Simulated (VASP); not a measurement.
# MgO (P6_3/mmc) in VASP: further runs

MgO is run at these levels: LDA; tasks: single point.

All numbers are computed with VASP 6.6.1; they aren't measurements. Logs are shortened: lines on timing, memory, paths and dates and some standing lists are left out, and cuts for length are marked.

**1. The cell of the first run**

Symmetry: P6_3/mmc, No. 194, hexagonal system. The conventional cell has a = 3.680 Å, b = 3.680 Å, c = 3.749 Å, α = 90.00°, β = 90.00°, γ = 120.00°. Mg (site symmetry -6m2) has 5 O at 1.87 to 2.12 Å within 2.5 Å. Within 2.5 Å of O (site symmetry -6m2) lie 5 Mg at 1.87 to 2.12 Å.

**2. Single point, LDA**

File INCAR:

```
PREC = Accurate
ENCUT = 600
EDIFF = 1E-6
ISMEAR = 0
SIGMA = 0.05
LREAL = F
LASPH = T
NELM = 120
ALGO = Normal
ISIF = 2
LWAVE = F
LCHARG = F
NBANDS = 24
GGA_COMPAT = F
```

File KPOINTS:

```
Automatic mesh
0
Gamma
  12 12 6
```

File POSCAR:

```
MgO
1.0
    3.6804547285      0.0000000000      0.0000000000
   -1.8402273643      3.1873672923      0.0000000000
    0.0000000000      0.0000000000      3.7490278863
Mg O
2 2
Direct
    0.6666666667      0.3333333333      0.7500000000
    0.3333333333      0.6666666667      0.2500000000
    0.6666666667      0.3333333333      0.2500000000
    0.3333333333      0.6666666667      0.7500000000
```

Potentials or basis: VASP PAW LDA potentials, release 64 (Mg_sv, O).

The run is started by

```
> cat potpaw_LDA.64/Mg_sv/POTCAR potpaw_LDA.64/O/POTCAR > POTCAR
> mpirun -np 1 vasp_std > vasp.out
```

OUTCAR:

```text
PREC = Accurate
   ENCUT = 600
   EDIFF = 1E-6
   ISMEAR = 0
   LREAL = F
   LASPH = T
   NELM = 120
   ISIF = 2

 ion  position               nearest neighbor table
   1  0.667  0.333  0.750-   3 1.87   3 1.87   4 2.12   4 2.12   4 2.12
   2  0.333  0.667  0.250-   4 1.87   4 1.87   3 2.12   3 2.12   3 2.12
   3  0.667  0.333  0.250-   1 1.87   1 1.87   2 2.12   2 2.12   2 2.12
   4  0.333  0.667  0.750-   2 1.87   2 1.87   1 2.12   1 2.12   1 2.12

  LATTYP: Found a hexagonal cell.
 ALAT       =     3.6804547285
 C/A-ratio  =     1.0186317080

  Lattice vectors:

 A1 = (   3.6804547285,   0.0000000000,   0.0000000000)
 A2 = (  -1.8402273643,   3.1873672923,   0.0000000000)
 A3 = (   0.0000000000,   0.0000000000,   3.7490278863)

Analysis of symmetry for initial positions (statically):
=====================================================================
 Subroutine PRICEL returns:
 Original cell was already a primitive cell.

 Routine SETGRP: Setting up the symmetry group for a
 hexagonal supercell.

 Subroutine GETGRP returns: Found 24 space group operations
 (whereof 12 operations were pure point group operations)
 out of a pool of 24 trial point group operations.

The static configuration has the point symmetry D_3d.
 The point group associated with its full space group is D_6h.

Analysis of symmetry for dynamics (positions and initial velocities):
=====================================================================
 Subroutine PRICEL returns:
 Original cell was already a primitive cell.

 Routine SETGRP: Setting up the symmetry group for a
 hexagonal supercell.

 Subroutine GETGRP returns: Found 24 space group operations
 (whereof 12 operations were pure point group operations)
 out of a pool of 24 trial point group operations.

The dynamic configuration has the point symmetry D_3d.
 The point group associated with its full space group is D_6h.

 Subroutine INISYM returns: Found 24 space group operations
 (whereof 12 operations are pure point group operations),
 and found     1 'primitive' translations

----------------------------------------------------------------------------------------

                                     Primitive cell

  volume of cell :      43.9797

  direct lattice vectors                    reciprocal lattice vectors
     3.680454728  0.000000000  0.000000000     0.271705556  0.156869276  0.000000000
    -1.840227364  3.187367292  0.000000000     0.000000000  0.313738552  0.000000000
     0.000000000  0.000000000  3.749027886     0.000000000  0.000000000  0.266735813

  length of vectors
[... 83 lines left out ...]
   LASPH  =      T    aspherical Exc in radial PAW
   ENCUT  =  600.0 eV  44.10 Ry    6.64 a.u.   7.35  7.35  7.49*2*pi/ulx,y,z
   NELM   =    120;   NELMIN=  2; NELMDL= -5     # of ELM steps
   EDIFF  = 0.1E-05   stopping-criterion for ELM
   LREAL  =      F    real-space projection
   EDIFFG = 0.1E-04   stopping-criterion for IOM
   NSW    =      0    number of steps for IOM
   IBRION =     -1    ionic relax: 0-MD 1-quasi-New 2-CG
   NFREE  =      0    steps in history (QN), initial steepest desc. (CG)
   ISIF   =      2    stress and relaxation
   ISYM   =      2    0-nonsym 1-usesym 2-fastsym
   POTIM  = 0.5000    time-step for ionic-motion
   TEBEG  =    0.0;   TEEND  =   0.0 temperature during run
   PSTRESS=    0.0 pullay stress
   NELECT =      32.0000    total number of electrons
   NUPDOWN=      -1.0000    fix difference up-down
   EMIN   =  10.00;   EMAX   =-10.00  energy-range for DOS
   EFERMI =   0.00;   METHOD = LEGACY
   ISMEAR =     0;   SIGMA  =   0.05  broadening in eV -4-tet -1-fermi 0-gaus
   EFERMI_NEDOS =   21; number of points for ismear=-14 and -15
   IALGO  =     38    algorithm
   IMIX   =      4    mixing-type and parameters
     AMIX     =   0.40;   BMIX     =  1.00
     AMIX_MAG =   1.60;   BMIX_MAG =  1.00
  volume/ion in A,a.u.               =      10.99        74.20
  Fermi-wavevector in a.u.,A,eV,Ry     =   1.472451  2.782528 29.498938  2.168111
  Thomas-Fermi vector in A             =   2.587464
   LORBIT       =      0    0 simple, 1 ext, 2 COOP (PROOUT), +10 PAW based schemes
   GGA     = CA    functional components
   LHFCALC =     F    Hartree Fock is set to
   AEXX    =    0.0000 exact exchange contribution
   IVDW    =     0    specifies the selected vdW correction
   LEPSILON=     F    determine dielectric tensor
   LRPA    =     F    only Hartree local field effects (RPA)
 non-spin polarized calculation
 Gauss-broadening in eV      SIGMA  =   0.05
  energy-cutoff  :      600.00
  volume of cell :       43.98
 maximum number of plane-waves:      1509
 NGX is ok and might be reduce to    30
   NGX = 15   NGY = 15   NGZ = 15

 number of electron      31.9999937 magnetization

 Free energy of the ion-electron system (eV)
  ---------------------------------------------------
  ext. energy  EPLUGINS =         0.00000000
  ---------------------------------------------------
  free energy    TOTEN  =       -25.62401560 eV

  energy without entropy =      -25.62401560  energy(sigma->0) =      -25.62401560

 E-fermi :   1.4535     XC(G=0): -10.8086

 val. band max:        1.1689895441   @ k =   0.5000  -0.0000   0.0000
 cond. band min:       4.5745495872   @ k =   0.0000   0.0000   0.0000
 fundamental gap:      3.4055600431
 Fermi energy:         1.4535277937

 k-point     1 :       0.0000    0.0000    0.0000
  band No.  band energies     occupation
      1     -69.7464      2.00000
      2     -69.7273      2.00000
      3     -37.2898      2.00000
      4     -37.2898      2.00000
      5     -37.2586      2.00000
      6     -37.2433      2.00000
[... 637 lines left out ...]
     23      16.1853      0.00000
     24      17.0753      0.00000

 [... further k-points ...]
[... 5 lines left out ...]
  --------------------------------------------------------------------------------------
  -------------------------------------------------------------------------------------
  Total       -2.2564000     -2.2564000      9.2880151      0.0000000      0.0000000     -0.0000000
  in kB      -82.2004893    -82.2004893    338.3617257      0.0000000      0.0000000     -0.0000000
  external PRESSURE =      57.9869157 kB  Pullay stress =       0.0000000 kB

 VOLUME and BASIS-vectors are now :
 -----------------------------------------------------------------------------
  energy-cutoff  :      600.00
  volume of cell :       43.98
      direct lattice vectors                 reciprocal lattice vectors
     3.680454728  0.000000000  0.000000000     0.271705556  0.156869276  0.000000000
    -1.840227364  3.187367292  0.000000000     0.000000000  0.313738552  0.000000000
     0.000000000  0.000000000  3.749027886     0.000000000  0.000000000  0.266735813

 POSITION                                       TOTAL-FORCE (eV/Angst)
 -----------------------------------------------------------------------------------
      1.84023      1.06246      2.81177        -0.000000      0.000000      0.000000
     -0.00000      2.12491      0.93726         0.000000     -0.000000     -0.000000
      1.84023      1.06246      0.93726        -0.000000      0.000000      0.000000
     -0.00000      2.12491      2.81177        -0.000000      0.000000      0.000000
 -----------------------------------------------------------------------------------
    total drift:                               -0.000000     -0.000000     -0.000000

  FREE ENERGIE OF THE ION-ELECTRON SYSTEM (eV)
  ---------------------------------------------------
  free  energy   TOTEN  =       -25.6240155990 eV

  energy  without entropy=      -25.6240155990  energy(sigma->0) =      -25.62401560
```

Wall time 44 s (1 thread of Intel Xeon 6975P-C (Granite Rapids), shared host); peak memory 0.19 GiB.

What came out:

```
Free energy            : -25.6240 eV
Pressure               : 5.8 GPa
Band gap on the k mesh : 3.41 eV, indirect (least direct gap 3.49 eV)
```

Levels at points of the mesh, in eV from the valence-band top:
```tsv
k point	band 13	band 14	band 15	band 16	band 17	band 18	band 19	band 20
(0.00, 0.00, 0.00)	-1.88	-0.49	-0.49	-0.08	3.41	10.35	11.55	11.55
(0.50, 0.00, 0.00)	-2.07	-1.32	-1.16	0.00	6.64	9.23	11.18	12.21
(0.00, 0.00, 0.50)	-1.21	-1.21	-1.21	-1.21	6.61	6.61	11.89	11.89
(0.50, 0.00, 0.50)	-1.44	-1.44	-0.62	-0.62	7.40	7.40	11.96	11.96
```

Caveat: the cutoff is under 1.25 times the usual one of these potentials, so pressure, stress and relaxed cells hold a basis-set (Pulay) error.

**3. Single point, LDA**

File INCAR:

```
SYSTEM = MgO
PREC = Accurate ; ENCUT = 600
EDIFF = 1E-6 ; ISMEAR = 0
SIGMA = 0.05 ; LREAL = .FALSE.
LASPH = .TRUE. ; NELM = 120
ALGO = Normal ; ISIF = 2
LWAVE = .FALSE. ; LCHARG = .FALSE.
NBANDS = 24 ; GGA_COMPAT = .FALSE.
```

File KPOINTS:

```
regular mesh
0
G
  12 12 6
  0 0 0
```

File POSCAR:

```
MgO
1.0
    3.5846369696      0.0000000000      0.0000000000
   -1.7923184848      3.1043866790      0.0000000000
    0.0000000000      0.0000000000      3.9521304572
Mg O
2 2
Direct
    0.6666666667      0.3333333333      0.7500000000
    0.3333333333      0.6666666667      0.2500000000
    0.6666666667      0.3333333333      0.2500000000
    0.3333333333      0.6666666667      0.7500000000
```

Potentials or basis: VASP PAW LDA potentials, release 64 (Mg_sv, O).

The run is started by

```
> cat potpaw_LDA.64/Mg_sv/POTCAR potpaw_LDA.64/O/POTCAR > POTCAR
> mpirun -np 1 vasp_std > vasp.out
```

Run time: 31 s. Hardware: 1 thread of Intel Xeon 6975P-C (Granite Rapids), shared host; peak memory 0.2 GiB.

It converged, with:

```
Free energy            : -26.0423 eV
Pressure               : -1.1 GPa
Band gap on the k mesh : 3.44 eV, direct
```

Stress tensor (GPa, compression positive):
```
-6.85  0.00  0.00
 0.00 -6.85  0.00
 0.00  0.00 10.48
```

Levels at points of the mesh, in eV from the valence-band top:
| k point | band 14 | band 15 | band 16 | band 17 | band 18 | band 19 |
| --- | --- | --- | --- | --- | --- | --- |
| (0.00, 0.00, 0.00) | -0.59 | -0.59 | 0.00 | 3.44 | 9.78 | 11.89 |
| (0.50, 0.00, 0.00) | -1.59 | -1.22 | -0.20 | 6.76 | 9.19 | 10.43 |
| (0.00, 0.00, 0.50) | -1.21 | -1.21 | -1.21 | 6.53 | 6.53 | 12.24 |
| (0.50, 0.00, 0.50) | -1.45 | -0.66 | -0.66 | 7.31 | 7.31 | 11.98 |

Caveat: the cutoff is under 1.25 times the usual one of these potentials, so pressure, stress and relaxed cells hold a basis-set (Pulay) error. A k mesh can miss the band edges.

**4. Single point, LDA**

File INCAR:

```
ALGO = Normal
EDIFF = 1E-6
ENCUT = 600
GGA_COMPAT = False
ISIF = 2
ISMEAR = 0
LASPH = True
LCHARG = False
LREAL = False
LWAVE = False
NBANDS = 24
NELM = 120
PREC = Accurate
SIGMA = 0.05
```

File KPOINTS:

```
k-points
0
Gamma
  12 12 6
```

File POSCAR:

```
MgO
1.0
    3.7555867050      0.0000000000      0.0000000000
   -1.8777933525      3.2524334926      0.0000000000
    0.0000000000      0.0000000000      3.6005267763
Mg O
2 2
Direct
    0.6666666667      0.3333333333      0.7500000000
    0.3333333333      0.6666666667      0.2500000000
    0.6666666667      0.3333333333      0.2500000000
    0.3333333333      0.6666666667      0.7500000000
```

Potentials or basis: VASP PAW LDA potentials, release 64 (Mg_sv, O).

The run is started by

```
> cat potpaw_LDA.64/Mg_sv/POTCAR potpaw_LDA.64/O/POTCAR > POTCAR
> mpirun -np 1 vasp_std > vasp.out
```

OUTCAR:

```text
EDIFF = 1E-6
   ENCUT = 600
   ISIF = 2
   ISMEAR = 0
   LASPH = True
   LREAL = False
   NELM = 120
   PREC = Accurate

 ion  position               nearest neighbor table
   1  0.667  0.333  0.750-   3 1.80   3 1.80
   2  0.333  0.667  0.250-   4 1.80   4 1.80
   3  0.667  0.333  0.250-   1 1.80   1 1.80
   4  0.333  0.667  0.750-   2 1.80   2 1.80

  LATTYP: Found a hexagonal cell.
 ALAT       =     3.7555867050
 C/A-ratio  =     0.9587121958

  Lattice vectors:

 A1 = (   3.7555867050,   0.0000000000,   0.0000000000)
 A2 = (  -1.8777933525,   3.2524334926,   0.0000000000)
 A3 = (   0.0000000000,   0.0000000000,   3.6005267763)

Analysis of symmetry for initial positions (statically):
=====================================================================
 Subroutine PRICEL returns:
 Original cell was already a primitive cell.

 Routine SETGRP: Setting up the symmetry group for a
 hexagonal supercell.

 Subroutine GETGRP returns: Found 24 space group operations
 (whereof 12 operations were pure point group operations)
 out of a pool of 24 trial point group operations.

The static configuration has the point symmetry D_3d.
 The point group associated with its full space group is D_6h.

Analysis of symmetry for dynamics (positions and initial velocities):
=====================================================================
 Subroutine PRICEL returns:
 Original cell was already a primitive cell.

 Routine SETGRP: Setting up the symmetry group for a
 hexagonal supercell.

 Subroutine GETGRP returns: Found 24 space group operations
 (whereof 12 operations were pure point group operations)
 out of a pool of 24 trial point group operations.

The dynamic configuration has the point symmetry D_3d.
 The point group associated with its full space group is D_6h.

 Subroutine INISYM returns: Found 24 space group operations
 (whereof 12 operations are pure point group operations),
[... 112 lines left out ...]
   NUPDOWN=      -1.0000    fix difference up-down
   EMIN   =  10.00;   EMAX   =-10.00  energy-range for DOS
   EFERMI =   0.00;   METHOD = LEGACY
   ISMEAR =     0;   SIGMA  =   0.05  broadening in eV -4-tet -1-fermi 0-gaus
   EFERMI_NEDOS =   21; number of points for ismear=-14 and -15
   IALGO  =     38    algorithm
   IMIX   =      4    mixing-type and parameters
     AMIX     =   0.40;   BMIX     =  1.00
     AMIX_MAG =   1.60;   BMIX_MAG =  1.00
  volume/ion in A,a.u.               =      10.99        74.20
  Fermi-wavevector in a.u.,A,eV,Ry     =   1.472451  2.782528 29.498938  2.168111
  Thomas-Fermi vector in A             =   2.587464
   LORBIT       =      0    0 simple, 1 ext, 2 COOP (PROOUT), +10 PAW based schemes
   GGA     = CA    functional components
   LHFCALC =     F    Hartree Fock is set to
   AEXX    =    0.0000 exact exchange contribution
   IVDW    =     0    specifies the selected vdW correction
   LEPSILON=     F    determine dielectric tensor
   LRPA    =     F    only Hartree local field effects (RPA)
 non-spin polarized calculation
 Gauss-broadening in eV      SIGMA  =   0.05
  energy-cutoff  :      600.00
  volume of cell :       43.98
 maximum number of plane-waves:      1490
 NGX is ok and might be reduce to    30
   NGX = 15   NGY = 15   NGZ = 15

 number of electron      32.0000052 magnetization

 Free energy of the ion-electron system (eV)
  ---------------------------------------------------
  ext. energy  EPLUGINS =         0.00000000
  ---------------------------------------------------
  free energy    TOTEN  =       -25.01672756 eV

  energy without entropy =      -25.01672756  energy(sigma->0) =      -25.01672756

 E-fermi :   1.6739     XC(G=0): -10.7599

 val. band max:        1.2225191438   @ k =   0.5000  -0.0000   0.0000
 cond. band min:       4.4489101549   @ k =   0.0000   0.0000   0.0000
 fundamental gap:      3.2263910112
 Fermi energy:         1.6739473162

 k-point     1 :       0.0000    0.0000    0.0000
  band No.  band energies     occupation
      1     -69.6425      2.00000
      2     -69.6216      2.00000
      3     -37.1918      2.00000
      4     -37.1918      2.00000
      5     -37.1583      2.00000
      6     -37.1386      2.00000
[... 637 lines left out ...]
     23      16.4469      0.00000
     24      17.7306      0.00000

 [... further k-points ...]
[... 5 lines left out ...]
  --------------------------------------------------------------------------------------
  -------------------------------------------------------------------------------------
  Total       -2.3221471     -2.3221471     16.5798778      0.0000000      0.0000000      0.0000000
  in kB      -84.5956533    -84.5956533    604.0037656      0.0000000      0.0000000      0.0000000
  external PRESSURE =     144.9374864 kB  Pullay stress =       0.0000000 kB

 VOLUME and BASIS-vectors are now :
 -----------------------------------------------------------------------------
  energy-cutoff  :      600.00
  volume of cell :       43.98
      direct lattice vectors                 reciprocal lattice vectors
     3.755586705  0.000000000  0.000000000     0.266269981  0.153731045  0.000000000
    -1.877793352  3.252433493  0.000000000     0.000000000  0.307462090  0.000000000
     0.000000000  0.000000000  3.600526776     0.000000000  0.000000000  0.277737137

 POSITION                                       TOTAL-FORCE (eV/Angst)
 -----------------------------------------------------------------------------------
      1.87779      1.08414      2.70040        -0.000000      0.000000     -0.000000
     -0.00000      2.16829      0.90013        -0.000000     -0.000000     -0.000000
      1.87779      1.08414      0.90013         0.000000     -0.000000      0.000000
     -0.00000      2.16829      2.70040        -0.000000      0.000000      0.000000
 -----------------------------------------------------------------------------------
    total drift:                               -0.000000      0.000000     -0.000000

  FREE ENERGIE OF THE ION-ELECTRON SYSTEM (eV)
  ---------------------------------------------------
  free  energy   TOTEN  =       -25.0167275592 eV

  energy  without entropy=      -25.0167275592  energy(sigma->0) =      -25.01672756
```

OSZICAR:

```text
N       E                     dE             d eps       ncg     rms          rms(c)
DAV:   1     0.362839139257E+03    0.36284E+03   -0.22726E+04  3880   0.171E+03
DAV:   2     0.480265819702E+01   -0.35804E+03   -0.34547E+03  4296   0.511E+02
DAV:   3    -0.273167923444E+02   -0.32119E+02   -0.31624E+02  6264   0.118E+02
DAV:   4    -0.298530717121E+02   -0.25363E+01   -0.25303E+01  4008   0.308E+01
DAV:   5    -0.299615429384E+02   -0.10847E+00   -0.10847E+00  4696   0.444E+00    0.133E+01
DAV:   6    -0.252310492767E+02    0.47305E+01   -0.11145E+01  4216   0.220E+01    0.416E+00
DAV:   7    -0.251133963492E+02    0.11765E+00   -0.58671E-01  4168   0.527E+00    0.248E+00
DAV:   8    -0.250233485607E+02    0.90048E-01   -0.20508E-01  4240   0.357E+00    0.656E-01
DAV:   9    -0.250164980184E+02    0.68505E-02   -0.25536E-02  4488   0.119E+00    0.144E-01
DAV:  10    -0.250167740800E+02   -0.27606E-03   -0.16871E-03  4096   0.311E-01    0.370E-02
DAV:  11    -0.250167549630E+02    0.19117E-04   -0.21580E-04  4488   0.105E-01    0.418E-02
DAV:  12    -0.250167278990E+02    0.27064E-04   -0.54109E-05  4384   0.766E-02    0.829E-03
DAV:  13    -0.250167275592E+02    0.33979E-06   -0.89324E-06  3544   0.198E-02
   1 F= -.25016728E+02 E0= -.25016728E+02  d E =-.398529E-39
```

It took 43 s on 1 thread of AMD EPYC 9R45 (Zen 5), shared host; peak memory 0.17 GiB.

Results:

| Quantity | Value |
| --- | --- |
| Free energy | -25.0167 eV |
| Pressure | 14.5 GPa |
| Band gap on the k mesh | 3.23 eV, indirect (least direct gap 3.47 eV) |

Caveat: the cutoff is under 1.25 times the usual one of these potentials, so pressure, stress and relaxed cells hold a basis-set (Pulay) error.

(Part 1 of 2 ends here.)

A closer look at the VASP input:

A setting needs another look in some of the VASP runs behind these results. With these potentials the plane-wave cutoff is too low for an accurate stress. An incomplete basis shows most in the stress, where it acts as a false pressure (Pulay stress), and so also in a relaxed cell. The usual choice for stresses is about 1.3 times the largest ENMAX.

The runs in the next table were repeated with the change shown and all else as before. Rows with the same label are different runs. No other runs are compared here.

| run | change | quantity | first run | second run |
| --- | --- | --- | --- | --- |
| MgO, LDA, 12×12×6 mesh, Mg_sv | ENCUT 600 → 650 | pressure (GPa) | 14.49 | 14.16 |
| MgO, LDA, 12×12×6 mesh, Mg_sv | ENCUT 600 → 650 | pressure (GPa) | -1.07 | -1.40 |
| MgO, LDA, 12×12×6 mesh, Mg_sv | ENCUT 600 → 650 | pressure (GPa) | 5.80 | 5.48 |

As far as this setting goes, the second runs' values are the better ones. The other settings and the input cells are as before, and weren't tested. What the text above works out from the first values needs another look.

All runs used VASP 6.6.1, the later ones in a build with local bug fixes that don't change this comparison. The second runs took 50 s to 84 s each on one core of an Intel Xeon, on a shared host.
